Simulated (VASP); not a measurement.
## PbS: G0W0 quasiparticle levels with PBE

The system is PbS.

```xyz
2
Lattice="0.0000 2.9872 2.9872 2.9872 0.0000 2.9872 2.9872 2.9872 0.0000" Properties=species:S:1:pos:R:3 pbc="T T T"
Pb    0.0000    0.0000    0.0000
S     2.9872    2.9872    2.9872
```

```yaml
Program: VASP 6.6.1
Task: G0W0 quasiparticle levels
Functional: PBE
Potentials_or_basis: VASP PAW PBE potentials, release 64 (Pb_d_GW, S_GW)
Cutoff: 500 eV
k_mesh: 4 × 4 × 4
Occupations: gaussian, width 0.01 eV
Spin: no spin polarisation
Dipole_correction: no
GW_scheme: G0W0
GW_iterations: 1
Cutoff_of_the_response_function: 80
Frequency_points: 48
Empty_bands: 60
Further_INCAR_settings: ALGO = EVGW0; EDIFF = 1e-08; NBANDS = 71
```

The band gap on the k mesh, mean-field level is 0.44 eV, direct and the quasiparticle gap is 1.28 eV. The least direct quasiparticle gap is 1.28 eV.

Mean-field levels at points of the mesh, in eV from the valence-band top:
```
           k point  band 9  band 10  band 11  band 12  band 13  band 14
(0.00, 0.00, 0.00)   -2.04    -2.04    -2.04     5.17     5.17     5.17
(0.50, 0.00, 0.00)   -1.67    -1.67     0.00     0.44     2.03     2.03
(0.50, 0.50, 0.00)   -4.99    -3.28    -3.28     3.97     5.52     5.62
```

It took 8.5 min on 1 thread of Intel Xeon 8259CL, on a shared host, peak memory 0.55 GiB.

Caveat: the k points lie up to 0.46 Å⁻¹ apart; screening cutoff and mesh are small and nothing is extrapolated, so the quasiparticle values aren't converged; spin-orbit coupling is left out, which moves the levels of the heavy elements. A k mesh can miss the band edges.

Refining the calculation:

The output of the VASP run above holds a warning:

```
Automatic setting of frequency mesh for GW failed. Frequency mesh
properly not suitable for determining QP energies. Consider
increasing number of kpoints.
```

The frequency grid, with NOMEGA = 48 and OMEGAMAX left to VASP, is too coarse for a Kohn–Sham gap of 0.44 eV. The warning speaks of k-points, but it appears when OMEGAMAX/NOMEGA is more than about half the Kohn–Sham gap, and a denser frequency grid ends it on the same k mesh.

So the calculation was run again with these lines in the INCAR, all else as before:

```
NOMEGA = 160
OMEGAMAX = 30
```

The warning no longer appears. A third run, with NOMEGA = 256, tests whether that is enough.

|  | first run | second run | third run |
| --- | --- | --- | --- |
| quasiparticle gap (eV) | 1.28 | 0.60 | 0.59 |

The coarse grid made the gap 0.68 eV wider than the second run's. Refining further moves it by only 0.01 eV, so about 0.59 eV is the value to keep from these settings. The k mesh, the bands and the response cutoff are unchanged, so this says nothing about their convergence.

All runs used VASP 6.6.1, the later ones in a build with local bug fixes that don't change this comparison. The second took 147 s on one core of an Intel Xeon 6975P-C, on a shared host.

The run was launched with:

```sh
cat potpaw_PBE.64/Pb_d_GW/POTCAR potpaw_PBE.64/S_GW/POTCAR > POTCAR
cp INCAR.step1 INCAR
mpirun -np 1 vasp_std > vasp.out
cp INCAR.step2 INCAR
mpirun -np 1 vasp_std > vasp.out
cp INCAR.step3 INCAR
mpirun -np 1 vasp_std > vasp.out
```
